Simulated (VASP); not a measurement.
Input of a VASP 6.6.1 run:

INCAR

```
ALGO = Normal
EDIFF = 1E-6
ENCUT = 1000
GGA = PE
GGA_COMPAT = F
ISIF = 2
ISMEAR = -1
ISYM = 0
LASPH = T
LCHARG = T
LELF = T
LREAL = Auto
LVHAR = T
LWAVE = F
NBANDS = 92
NELM = 120
PREC = Accurate
SIGMA = 0.1172
```

Contents of KPOINTS:

```
k-points
0
Gamma
  1 1 1
```

POSCAR

```
Ba5Na4Al2O10
1.0
    6.9327090000     -0.0765500000      0.0671430000
   -0.0765500000      7.2143380000     -0.0554530000
    0.0671430000     -0.0554530000      6.7389310000
Ba O Al Na
5 10 2 4
Direct
    0.7401424780      0.9252287396      0.1650036664
    0.3867033364      0.6656660584      0.8566497799
    0.9226152180      0.6928759011      0.8203658553
    0.4559839716      0.1197803406      0.6287178259
    0.9506603565      0.1459484708      0.6427884619
    0.1694331427      0.1020815784      0.3523326593
    0.6147085677      0.3771202052      0.8420227287
    0.0043004390      0.4675136874      0.4671444614
    0.4408273917      0.5407591037      0.3572685699
    0.2409786464      0.7756826366      0.5680811838
    0.6964136449      0.8508006932      0.6854869340
    0.6941176663      0.1832049894      0.3262223821
    0.4442470394     -0.0216454745      0.0284406554
    0.0849720511      0.7064760723      0.1731117204
    1.0556836920      0.0405994471      0.9713008771
    0.2048912930     -0.0231346967      0.1412556525
    0.2093813021      0.6014020029      0.3784860027
    0.7094698367      0.4870108808      0.1950875118
   -0.0312516412      0.2781422744      0.1753321339
    0.4005927460      0.2804355118      0.1784609446
    0.6580862177      0.5630907953      0.5431594701
```

Potentials or basis: VASP PAW PBE potentials, release 64 (Ba_sv, O_h, Al, Na_sv).

The run is started by

```sh
$ cat potpaw_PBE.64/Ba_sv/POTCAR potpaw_PBE.64/O_h/POTCAR potpaw_PBE.64/Al/POTCAR potpaw_PBE.64/Na_sv/POTCAR > POTCAR
$ mpirun -np 1 vasp_gam > vasp.out
```

Question: What does it give for the largest force?

Answer: 4.235 eV/Å.

Question: What does it give for the pressure?

Answer: 11.3 GPa.

Forces in eV/Å, atoms in the order of the input:
```
Ba   0.256 -1.253  1.138
Ba   0.486 -0.447  0.136
Ba   2.795 -2.397 -1.129
Ba  -0.410 -0.463  0.027
Ba  -0.353  0.873 -1.043
O    0.606  0.709  0.132
O    0.741  1.046  0.442
O    0.010  0.026  0.309
O    0.273 -1.081 -2.232
O   -1.017  0.395  0.794
O   -1.522  1.052 -0.807
O   -0.409  1.703  1.508
O   -2.554  0.105  0.059
O    1.637  0.825 -0.669
O   -2.097  1.237 -2.232
Al   1.918 -3.473  1.483
Al  -2.735  1.963  1.536
Na  -0.001 -0.490 -0.261
Na   0.476  0.382  0.467
Na   0.885 -0.132 -0.244
Na   1.015 -0.581  0.586
```

Caveat: the k points lie up to 0.93 Å⁻¹ apart, too coarse for converged energies, forces and pressures; the atoms stand as in a frame of molecular dynamics.

Time and hardware: the PBE single point behind this (21 atoms in its input) took 2.7 min of wall time on one MPI rank of Intel Xeon Platinum 8375C (Ice Lake). The host was shared, so the time is rough.

Checking the settings:

A setting needs another look in the VASP run above. LREAL = Auto evaluates the projectors on a real-space grid. That approximation is meant to save time in large cells, and LREAL = .FALSE. avoids its error.

So the calculation was run again with this line in the INCAR, and nothing else changed:

```
LREAL = .FALSE.
```

|  | first run | second run |
| --- | --- | --- |
| energy per atom, σ → 0 (eV) | -5.3468 | -5.3430 |
| pressure (GPa) | 11.30 | 11.91 |
| largest force on an atom (eV/Å) | 4.235 | 4.234 |

With the change the pressure rises by 0.61 GPa and the energy per atom rises by 0.0038 eV. As far as this setting goes, the second run's values are the better ones. The other settings and the input cell are as before, and weren't tested.

Both runs used VASP 6.6.1, the later one in a build with local bug fixes that don't change this comparison. The second took 117 s on one core of an Intel Xeon 6975P-C, on a shared host.
